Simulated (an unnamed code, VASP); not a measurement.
# MoSeS: VASP beside the unnamed code, part 2 of 2

One calculation is typed for both programs; each brings its own data sets. How far apart do they land? The cell is taken from a series of runs on this material, whose earlier steps may have relaxed, scaled, displaced or heated it; both programs get it as it stands.

VASP 6.6.1 and the unnamed code.

So far: Starting point; VASP: zone-centre phonons, PBEsol, pair 1.

## 3. The unnamed code: zone-centre phonons, PBEsol, pair 1

Level of this step: the unnamed code beside VASP: Kohn-Sham DFT, plane waves, PBEsol (unnamed code).

The unnamed code runs on its PAW soft_1 files.

The same cell, functional and mesh now go to the unnamed code, which takes its cutoff from its data sets.

Contents of input.yaml:

```yaml
crystal:
  lattice:
    - [3.2031081881, 0.0, 0.0]
    - [-1.601554094, 2.7184936008, 0.0]
    - [0.0, 0.0, 30.4]
  atoms:
    - { symbol: Mo, position: [0.3324173494, 0.6648346988, 0.3297566052] }
    - { symbol: S, position: [0.6671781412, 0.3343562824, 0.380268906] }
    - { symbol: Se, position: [0.6670711761, 0.3341423521, 0.2735271203] }
  periodic: [true, true, false]
kpoints:
  mp_grid: { grid: [12, 12, 1] }
hamiltonian:
  xc: pbesol
  pseudopotentials: { kind: paw, paw: { folder: soft_1 }, xc_functional: pbe }
scf:
  occupations: { method: fixed }
output:
  eigenvalues: true
phonons:
  method: dfpt
```

The run is started by

```sh
$ dft run input.yaml --threads 4 --pin off --max-ram 16384MiB --backend cpu --events-out ev --progress --plain --runs-dir out
```

Numbers of over 12 decimals in the logs are rounded to 6 here.

Log:

```text
zone centre: on kpoints.mp_grid the ground state, and the responses unless they are solved on pairs of k-points, stand on 43 of the mesh's 144 k-points, reduced under 2 symmetry operations, with k and −k counted as one. Each operation leaves every solved displacement unchanged or reverses it
Engine: dft, aarch64-unknown-linux-gnu
Pseudopotentials: kind: paw
Pseudopotential: Mo, paw, valence charge 14, recommended cutoff 420 eV (normal), soft_1/Mo.paw
Pseudopotential: S, paw, valence charge 6, recommended cutoff 420 eV (normal), soft_1/S.paw
Pseudopotential: Se, paw, valence charge 16, recommended cutoff 420 eV (normal), soft_1/Se.paw
Functional definition: PBEsol
  exchange = pbesol_x
  correlation = pbesol_c
Crystal: 3 atoms, lattice volume = 264.712 Å³
Basis set: ecut = 420 eV, 5181 PW (Γ), exchange–correlation on 48×48×432 points (8 copies of the dense FFT grid, shifted against one another)
Bands: 22, of which v1, the nominal top of the filled ones, is band 18 counted from 1 (17 counted from 0)
Symmetry: 2 space group operations
k-points: 43 of 144 (time reversal used)
Non-local potential: Mo, projectors of the file, l = 0: 3, l = 1: 2, l = 2: 2, l = 3: 1
Non-local potential: S, projectors of the file, l = 0: 2, l = 1: 2, l = 2: 1
Non-local potential: Se, projectors of the file, l = 0: 2, l = 1: 2, l = 2: 3, l = 3: 1
PAW form: soft (Blöchl's): semilocal exchange-correlation on the pseudo side does not see the compensation charge
PAW frozen core: Mo, regenerated for the run's functional, and the local potential with it (the file was generated under x = pbe(κ = 0.804, μ = 0.219515), c = pbe(β = 0.066725))
PAW frozen core: S, regenerated for the run's functional, and the local potential with it (the file was generated under x = pbe(κ = 0.804, μ = 0.219515), c = pbe(β = 0.066725))
PAW frozen core: Se, regenerated for the run's functional, and the local potential with it (the file was generated under x = pbe(κ = 0.804, μ = 0.219515), c = pbe(β = 0.066725))
PAW one-centre angular grid: Mo, 590 points (default); XC on 64 Gauss nodes
PAW one-centre angular grid: S, 110 points (default); XC on 64 Gauss nodes
PAW one-centre angular grid: Se, 590 points (default); XC on 64 Gauss nodes
Initial density: superposition of atomic densities (neutral atoms: chi_scale 0, normalization atom)
Initial wavefunctions: pseudopotential atomic-orbital guess
Functional: x = pbesol(κ = 0.804, μ = 0.123457), c = pbesol(β = 0.046)
SCF iter   1: F=—  HF=-11210.289192 eV  |F-HF|=—  |Δ(HF+E_count)|=         —  Δρ=3.54e-2  dr2=4.84e0  ethr=3.10e-3  ⟨swp⟩=7.2  Hψ=5468  notcnv=0  defer=75
preconditioner: auto → Resta (q_TF=auto, 1.956 Å⁻¹)  ε∞=2.2  [insulator: Δε(μ)=1.691 eV  Ē_g=8.795 eV  n_scr=18 (ndim 8)  ℏωp=9.7 eV  f_vac=0.762  ε∞_Penn≈2.2  vacuum switching on, ρ_ref=5.6e-3 e/Å³]
SCF iter   2: F=—  HF=-11209.745945 eV  |F-HF|=—  |Δ(HF+E_count)|=   5.43e-1  Δρ=2.41e-2  dr2=5.15e0  ethr=3.10e-3  ⟨swp⟩=4.8  Hψ=2985  notcnv=0  defer=74
SCF iter   3: F=—  HF=-11209.132093 eV  |F-HF|=—  |Δ(HF+E_count)|=   6.14e-1  Δρ=1.05e-2  dr2=3.00e-1  ethr=3.10e-3  ⟨swp⟩=4.9  Hψ=2265  notcnv=0  defer=83
SCF iter   4: F=—  HF=-11209.071916 eV  |F-HF|=—  |Δ(HF+E_count)|=   6.02e-2  Δρ=2.98e-3  dr2=2.96e-2  ethr=8.34e-4  ⟨swp⟩=3.3  Hψ=1899  notcnv=0  defer=83
SCF iter   5: F=—  HF=-11209.076714 eV  |F-HF|=—  |Δ(HF+E_count)|=   4.80e-3  Δρ=1.88e-3  dr2=8.69e-2  ethr=8.23e-5  ⟨swp⟩=4.5  Hψ=1963  notcnv=0  defer=86
SCF iter   6: F=—  HF=-11209.069612 eV  |F-HF|=—  |Δ(HF+E_count)|=   7.10e-3  Δρ=3.57e-4  dr2=4.15e-4  ethr=8.23e-5  ⟨swp⟩=3.7  Hψ=1343  notcnv=0  defer=85
SCF iter   7: F=—  HF=-11209.069934 eV  |F-HF|=—  |Δ(HF+E_count)|=   3.23e-4  Δρ=1.46e-4  dr2=8.26e-5  ethr=1.15e-6  ⟨swp⟩=3.6  Hψ=2361  notcnv=0  defer=86
SCF iter   8: F=—  HF=-11209.069946 eV  |F-HF|=—  |Δ(HF+E_count)|=   1.18e-5  Δρ=4.22e-5  dr2=7.80e-6  ethr=2.29e-7  ⟨swp⟩=4.0  Hψ=2201  notcnv=0  defer=86
SCF iter   9: F=—  HF=-11209.069948 eV  |F-HF|=—  |Δ(HF+E_count)|=   1.89e-6  Δρ=1.81e-5  dr2=3.25e-6  ethr=2.17e-8  ⟨swp⟩=3.0  Hψ=2025  notcnv=0  defer=85
SCF iter  10: F=—  HF=-11209.069939 eV  |F-HF|=—  |Δ(HF+E_count)|=   8.77e-6  Δρ=5.76e-6  dr2=1.73e-7  ethr=9.04e-9  ⟨swp⟩=2.1  Hψ=1317  notcnv=0  defer=83
SCF iter  11: F=—  HF=-11209.069939 eV  |F-HF|=—  |Δ(HF+E_count)|=   3.77e-8  Δρ=1.02e-6  dr2=3.97e-9  ethr=4.80e-10  ⟨swp⟩=3.8  Hψ=2204  notcnv=0  defer=81
SCF iter  12: F=—  HF=-11209.069939 eV  |F-HF|=—  |Δ(HF+E_count)|=   4.92e-9  Δρ=6.61e-7  dr2=4.01e-9  ethr=1.10e-11  ⟨swp⟩=4.1  Hψ=2220  notcnv=0  defer=80
SCF iter  13: F=—  HF=-11209.069939 eV  |F-HF|=—  |Δ(HF+E_count)|=  2.00e-10  Δρ=4.61e-7  dr2=1.68e-9  ethr=1.10e-11  ⟨swp⟩=2.5  Hψ=1238  notcnv=0  defer=80
SCF iter  14: F=—  HF=-11209.069939 eV  |F-HF|=—  |Δ(HF+E_count)|=  3.82e-11  Δρ=1.61e-7  dr2=1.79e-10  ethr=4.67e-12  ⟨swp⟩=2.1  Hψ=1145  notcnv=0  defer=78
SCF iter  15: F=-11209.069939 eV  HF=-11209.069939 eV  |F-HF|=9.09e-12  |Δ(HF+E_count)|=  1.71e-10  Δρ=4.39e-8  dr2=4.67e-12  ethr=1.00e-12  ⟨swp⟩=19.4  Hψ=9436  notcnv=0
SCF 1 converged in 15 iterations: F = -11209.069939 eV  dr2 = 4.67e-12
  greatest PAW one-centre occupation: 1.000 electrons in one spin orbital (limit 2), on the Se atom at site 2 (counted from 0), in its partial waves of l = 2
DFPT response loops at Γ: preconditioner auto → none (the input reference at scf.mixing.eps_inf says where Resta's filter doesn't serve); β = 0.50; Broyden in place of MSR1
SCF converged after 15 iterations
Free energy (F): -11209.069939 eV
Harris-Foulkes:  -11209.069939 eV  (|F-HF|=9.09e-12)
Internal energy: -11209.069939 eV  (E = F + TS)
E sigma→0 (E₀):  -11209.069939 eV
Fermi energy:    -5.635397 eV
--- Per-component energies (eV) ---
  E_band       = -1097.765110
  E_kinetic    = 641.169981
  E_local      = -85903.162002  (includes V_loc(G=0)·N_el)
  E_nonlocal   = -167.936800
  E_hartree    = 42542.640752
  E_xc         = -348.952037
  E_vxc        = -393.627582  (∫ρ·V_xc dr)
  E_paw        = -5832.771495  (= ΣΔE_a)
  E_vpaw       = -359.490011  (= ΣTr[D̂ρ^β])
  E_aug_tail   = -0.000321  (compensation charges beyond the density's cutoff)
  E_ewald      = 37858.662281
  E_core_change = 1.279701  (= ΣΔE_core)
  E_smearing   = -0.000000  (= −TS)
  E_closure    = -0.000000  (closes the sum)
  Σ components = -11209.069939   (vs F -11209.069939, Δ=0.00e0)
--- Band table (eV; the first three rows and the last of 43) ---
  k-point 0: bands = [... 14 lower, -7.7644, -6.7944, -6.6407, -5.8357, -2.6703, -2.5544, -2.3431, -2.1517]
  k-point 1: bands = [... 14 lower, -7.8744, -6.9522, -6.6259, -5.8367, -2.7742, -2.6141, -2.6097, -2.3839]
  k-point 2: bands = [... 14 lower, -7.9046, -7.2141, -6.7521, -5.9765, -3.3823, -2.9150, -2.9045, -2.0562]
  k-point 42: bands = [... 14 lower, -8.9359, -8.6406, -7.3624, -6.0138, -3.5780, -2.8957, -2.5991, -1.0331]
--- Phonons (Γ-DFPT): 9 representative perturbations + reference, on 43 of 144 k-points (Σ response iterations 40) ---
  k mesh reduced under 2 symmetry operations, with k and −k counted as one. Each operation leaves every solved displacement unchanged or reverses it
  ASR residual: 9.642e-5 → 0.000e0 eV/Å²; symmetrization residual: 1.351e-5 eV/Å²
  ASR residual per site (eV/Å²): 9.64e-5 3.95e-6 4.23e-5
  Γ frequencies (cm⁻¹): 0.00 0.00 0.00 207.25 208.85 291.63 356.33 360.52 446.03
  non-analytic LO–TO correction: not included (Born effective charges unavailable; polar crystals: no LO–TO splitting at Γ)
```

Elapsed: 89 s, on 4 threads of Arm Neoverse V1, shared host; peak memory 1.2 GiB.

The column dr2 measures how far the density is from self-consistency, as an energy; F and HF (Harris–Foulkes) agree once it is small.

## 4. Comparison

Known differences besides the potentials themselves: fixed occupations in the unnamed code, narrow Gaussian smearing in VASP; the unnamed code cuts the interaction across the vacuum, VASP repeats the sheet with a dipole correction (LDIPOL); the data sets hold 36 valence electrons in the unnamed code (on its PAW soft_1 files) and 26 in VASP; the cutoff is 420 eV in the unnamed code and 500 eV in VASP; the unnamed code makes its cores anew for this functional, VASP keeps those of its PBE data sets. Total energies have different zeros and are not compared.

Compared:

```csv
quantity,unnamed code,VASP,difference
frequency 1 of the sorted lists (cm⁻¹),0.0,-177.8,+177.8
```

That frequency is where the two lists differ most. Here are all the zone-centre modes by rising frequency (cm⁻¹; imaginary ones negative). Three are rigid translations and should lie at zero:

```csv
program,modes
unnamed code,"0.0, 0.0, 0.0, 207.2, 208.8, 291.6, 356.3, 360.5, 446.0"
VASP,"-177.8, -0.1, -0.1, 207.7, 209.2, 313.7, 356.1, 360.5, 476.6"
```

Not compared: the zone-centre modes one by one (VASP has an acoustic mode far from zero). Where the cell holds vacuum, a pressure given here is an average over it and none of the material.

## 5. The unnamed code: zone-centre phonons, PBEsol, pair 2

Second derivatives magnify differences that forces hide, and they need a tight electronic threshold.

The cell is taken from a series of runs on this material, whose earlier steps may have relaxed, scaled, displaced or heated it; both programs get it as it stands.

input.yaml, the sections that differ from step 3:

```yaml
crystal:
  lattice:
    - [3.1710771062, 0.0, 0.0]
    - [-1.5855385531, 2.773973062, 0.0]
    - [0.0, 0.0, 30.4]
  atoms:
    - { symbol: Mo, position: [0.3337618083, 0.6675236167, 0.3297507535] }
    - { symbol: S, position: [0.6664272492, 0.3328544985, 0.3800811255] }
    - { symbol: Se, position: [0.6664776091, 0.3329552181, 0.2737207526] }
  periodic: [true, true, false]
# kpoints, hamiltonian, scf, output, phonons: as in step 3
```

Log:

```text
[...]
Crystal: 3 atoms, lattice volume = 267.413 Å³
Basis set: ecut = 420 eV, 5261 PW (Γ), exchange–correlation on 48×48×432 points (8 copies of the dense FFT grid, shifted against one another)
Bands: 22, of which v1, the nominal top of the filled ones, is band 18 counted from 1 (17 counted from 0)
Symmetry: 2 space group operations
k-points: 43 of 144 (time reversal used)
[...]
k-point 2: bands = [... 14 lower, -7.8098, -7.1102, -6.8254, -5.9962, -3.4969, -2.9709, -2.7886, -2.0532]
  k-point 42: bands = [... 14 lower, -8.9573, -8.5638, -7.3162, -6.1183, -3.5922, -2.8142, -2.6310, -1.0986]
[...]
ASR residual: 1.384e-4 → 0.000e0 eV/Å²; symmetrization residual: 1.330e-5 eV/Å²
  ASR residual per site (eV/Å²): 1.38e-4 9.50e-5 2.20e-5
  Γ frequencies (cm⁻¹): 0.00 0.00 0.00 207.13 208.03 291.36 355.61 357.77 444.08
[...]
[key lines of the parts left out:]
SCF converged after 14 iterations
Free energy (F): -11209.081303 eV
Fermi energy:    -5.659005 eV
```

Elapsed: 90 s, on 4 threads of Arm Neoverse V1, shared host; peak memory 1.3 GiB.

## 6. VASP: zone-centre phonons, PBEsol, pair 2

The same cell, functional and mesh now go to VASP, with its own data sets.

Contents of INCAR:

```
SYSTEM = MoSeS
PREC = Accurate
ENCUT = 500
EDIFF = 1E-08
NELM = 120
ISMEAR = 0
SIGMA = 0.01
LREAL = .FALSE.
ALGO = Normal
GGA = PS
NBANDS = 19
LASPH = .TRUE.
LORBIT = 11
LWAVE = .FALSE.
LCHARG = .FALSE.
ISIF = 2
LDIPOL = .TRUE.
IDIPOL = 3
DIPOL = 0.5 0.5 0.328
LVHAR = .TRUE.
IBRION = 8
GGA_COMPAT = .FALSE.
EFERMI = MIDGAP
NELMDL = -8
KPAR = 2
```

Contents of POSCAR:

```
MoSeS
1.0
    3.1710771062      0.0000000000      0.0000000000
   -1.5855385531      2.7739730620      0.0000000000
    0.0000000000      0.0000000000     30.4000000000
Mo S Se
1 1 1
Direct
    0.3337618083      0.6675236167      0.3297507535
    0.6664272492      0.3328544985      0.3800811255
    0.6664776091      0.3329552181      0.2737207526
```

Contents of KPOINTS:

```
Automatic mesh
0
Gamma
12 12 1
0 0 0
```

The projector-augmented-wave data sets are Mo_sv, S and Se (PBE family, release 64).

The run is started by

```sh
$ mpirun -np 2 vasp_std
```

Log:

```text
[banner, memory and clock lines left out]
running    2 mpi-ranks, on    1 nodes
[...]
[... a notice as in an earlier step ...]

 LDA part: xc-table for (Slater+PW92), standard interpolation
 POSCAR, INCAR and KPOINTS ok, starting setup
[...]
entering main loop
       N       E                     dE             d eps       ncg     rms          rms(c)
DAV:   1     0.147001168416E+03    0.14700E+03   -0.12653E+04  2314   0.995E+02
DAV:   2    -0.115702067967E+02   -0.15857E+03   -0.15531E+03  2378   0.211E+02
DAV:   3    -0.236046855540E+02   -0.12034E+02   -0.11982E+02  2259   0.544E+01
DAV:   4    -0.237475529510E+02   -0.14287E+00   -0.14254E+00  2155   0.655E+00
[...]
DAV:  29    -0.224781456272E+02   -0.88447E-07    0.50639E-10  1263   0.710E-05    0.429E-05
DAV:  30    -0.224781456533E+02   -0.26120E-07    0.71420E-10  1189   0.399E-05    0.167E-05
DAV:  31    -0.224781456614E+02   -0.80895E-08    0.75979E-10  1110   0.245E-05
   1 F= -.22478146E+02 E0= -.22478146E+02  d E =0.000000E+00
[...]
RMM:   9    -0.679989698342E-01    0.75677E-07   -0.68621E-09  3048   0.140E-04    0.348E-05
RMM:  10    -0.679989088617E-01    0.60973E-07    0.43208E-09  3128   0.561E-05    0.165E-05
RMM:  11    -0.679988996661E-01    0.91956E-08   -0.35697E-09  2917   0.410E-05    0.386E-06
 first order change of Fermi-energy   0.30638E+00
 force on displaced ion       3 direction 2 :   0.000  -8.758  -0.123
 Linear response progress:
  Degree of freedom:   9/  9
       N       E                     dE             d eps       ncg     rms          rms(c)
RMM:   1    -0.164820765657E+00   -0.16482E+00   -0.10596E-01  4213   0.189E+00
RMM:   2    -0.129839605997E+00    0.34981E-01   -0.19699E-02  2807   0.653E-01    0.336E-01
RMM:   3    -0.125673774517E+00    0.41658E-02   -0.20016E-02  2882   0.430E-01    0.253E-01
RMM:   4    -0.123697805966E+00    0.19760E-02   -0.12512E-03  2537   0.155E-01    0.162E-01
[...]
RMM:  24    -0.124260835049E+00   -0.49626E-07   -0.87740E-09  2762   0.236E-05    0.543E-07
RMM:  25    -0.124260876817E+00   -0.41768E-07    0.31880E-09  2781   0.232E-05    0.278E-07
RMM:  26    -0.124260884609E+00   -0.77921E-08   -0.33076E-09  2483   0.225E-05    0.187E-07
 first order change of Fermi-energy   0.42264E+00
 force on displaced ion       3 direction 3 :  -0.000  -0.126  -8.868
 Linear response finished
```

Parts of OUTCAR (step 6):

```text
  Total        0.8012607      0.2129712      0.0733236      0.0000000      0.0009773      0.0000000
  in kB        4.8006691      1.2759945      0.4393107      0.0000000      0.0058557      0.0000000
  external PRESSURE =       2.1719915 kB  Pullay stress =       0.0000000 kB

 POSITION                                       TOTAL-FORCE (eV/Angst)
 -----------------------------------------------------------------------------------
     -0.00000      1.85169     10.02442         0.000000      0.000392      0.043937
      1.58554      0.92333     11.55447        -0.000000      0.000082      0.004390
      1.58554      0.92361      8.32111        -0.000000     -0.000474     -0.048327
 -----------------------------------------------------------------------------------
    total drift:                                0.000000      0.000162     -0.000024

[... 1 part as in an earlier step ...]

[... 1 further part left out ...]
```

## 7. Differences

What differs besides the data sets and the points named for the pairs above, as far as they apply: the data sets hold 36 valence electrons in the unnamed code (on its PAW soft_1 files) and 26 in VASP. Total energies have different zeros and are not compared.

Both answers:

```csv
quantity,unnamed code,VASP,difference
frequency 1 of the sorted lists (cm⁻¹),0.0,-176.8,+176.8
```

That frequency is where the two lists differ most. Here are all the zone-centre modes by rising frequency (cm⁻¹; imaginary ones negative). Three are rigid translations and should lie at zero:

```csv
program,modes
unnamed code,"0.0, 0.0, 0.0, 207.1, 208.0, 291.4, 355.6, 357.8, 444.1"
VASP,"-176.8, -0.1, -0.1, 207.6, 208.5, 313.4, 355.4, 357.6, 474.5"
```

Not compared: the zone-centre modes one by one (VASP has an acoustic mode far from zero). Where the cell holds vacuum, a pressure given here is an average over it and none of the material.

## 8. Results

| Item | Value |
| --- | --- |
| difference in frequency 1 of the sorted lists (zone-centre phonons, PBEsol, pair 1) | 178 cm⁻¹ |
| difference in frequency 1 of the sorted lists (zone-centre phonons, PBEsol, pair 2) | 177 cm⁻¹ |

**Reading.** The difference in frequency 1 of the sorted lists is 178 cm⁻¹ (zone-centre phonons, PBEsol, pair 1). The data sets hold unlike numbers of valence electrons (36 in the unnamed code and 26 in VASP), so part of the differences may come from the potentials. What causes the difference of the zone-centre phonons, PBEsol, pair 1 pair stays open here. What causes the difference of the zone-centre phonons, PBEsol, pair 2 pair stays open here. Such differences can come from data sets, numerical settings and the points named under the comparisons, not from the functional's error against experiment.

## Rerun: the dipole correction in a response run

The input of VASP's phonon run in step 6 combines linear response (IBRION = 8) with the dipole correction (LDIPOL). VASP doesn't warn of that, but in this version the combination can spoil the modes that move atoms along the normal. The modes show it: a free slab can be moved in any direction at no cost, so three of them must be zero, yet only two lie within 10 cm⁻¹ of zero.

The rerun leaves the dipole correction out. Changes to INCAR:

```diff
-LDIPOL = .TRUE.
-IDIPOL = 3
-DIPOL = 0.5 0.5 0.328
-LVHAR = .TRUE.
-KPAR = 2
+KPAR = 16
```

KPAR shares the k points among the ranks. The runs side by side:

| run | LDIPOL |
| --- | --- |
| first run | on |
| rerun | off |
| finite displacements | on |

The modes in cm⁻¹, with imaginary ones negative and each column sorted, so that a row need not be the same vibration throughout:

| no. | first run | rerun | finite displacements | unnamed code, unchanged |
| --- | --- | --- | --- | --- |
| 1 | -176.8 | -0.1 | -0.1 | 0.0 |
| 2 | -0.1 | -0.1 | -0.1 | 0.0 |
| 3 | -0.1 | -0.1 | 0.0 | 0.0 |
| 4 | 207.6 | 207.6 | 207.5 | 207.1 |
| 5 | 208.5 | 208.5 | 208.4 | 208.0 |
| 6 | 313.4 | 292.6 | 292.5 | 291.4 |
| 7 | 355.4 | 355.4 | 355.4 | 355.6 |
| 8 | 357.6 | 357.6 | 357.5 | 357.8 |
| 9 | 474.5 | 444.1 | 444.1 | 444.1 |

Finite displacements (IBRION = 6) are an independent check, and do work with the dipole correction. Row by row, the rerun and that check differ by at most 0.1 cm⁻¹. The first run was on 2 MPI ranks of AMD EPYC 7R43 (Zen 3), shared host. The new runs used another build of VASP 6.6.1, on 16 MPI ranks of AMD EPYC (Zen 4) in a virtual machine, shared host.

Other runs of this study shared this setting, and were rerun too (modes are numbered from the lowest):

| run | quantity | first | rerun |
| --- | --- | --- | --- |
| PBEsol phonon run, first cell vector 3.203 Å | mode 1 (cm⁻¹) | -177.8 | -0.1 |
|  | mode 6 (cm⁻¹) | 313.7 | 292.8 |

Row by row, the first run and the rerun differ most at no. 1 (-176.8 against -0.1 cm⁻¹), no. 6 (313.4 against 292.6 cm⁻¹) and no. 9 (474.5 against 444.1 cm⁻¹). Row by row, the rerun and the unnamed code differ by at most 1.3 cm⁻¹. These values supersede the first ones. Other numbers and conclusions above still rest on the first settings, and may be off too.

[Lines on the potential files, build, host, timing and source positions are cut from VASP's logs without a mark.]

[Logs are printed without paths, hosts, clocks, repeated set-up lines and the standing remarks that a program may print on its own settings, such as how far it seeks lower states.]

[Hosts, paths, dates, database ids (printed as entryN), source tags and the programs' standing remarks are cut or masked in the printed files.]

[VASP runs that did not converge can be left out without a line of their own.]
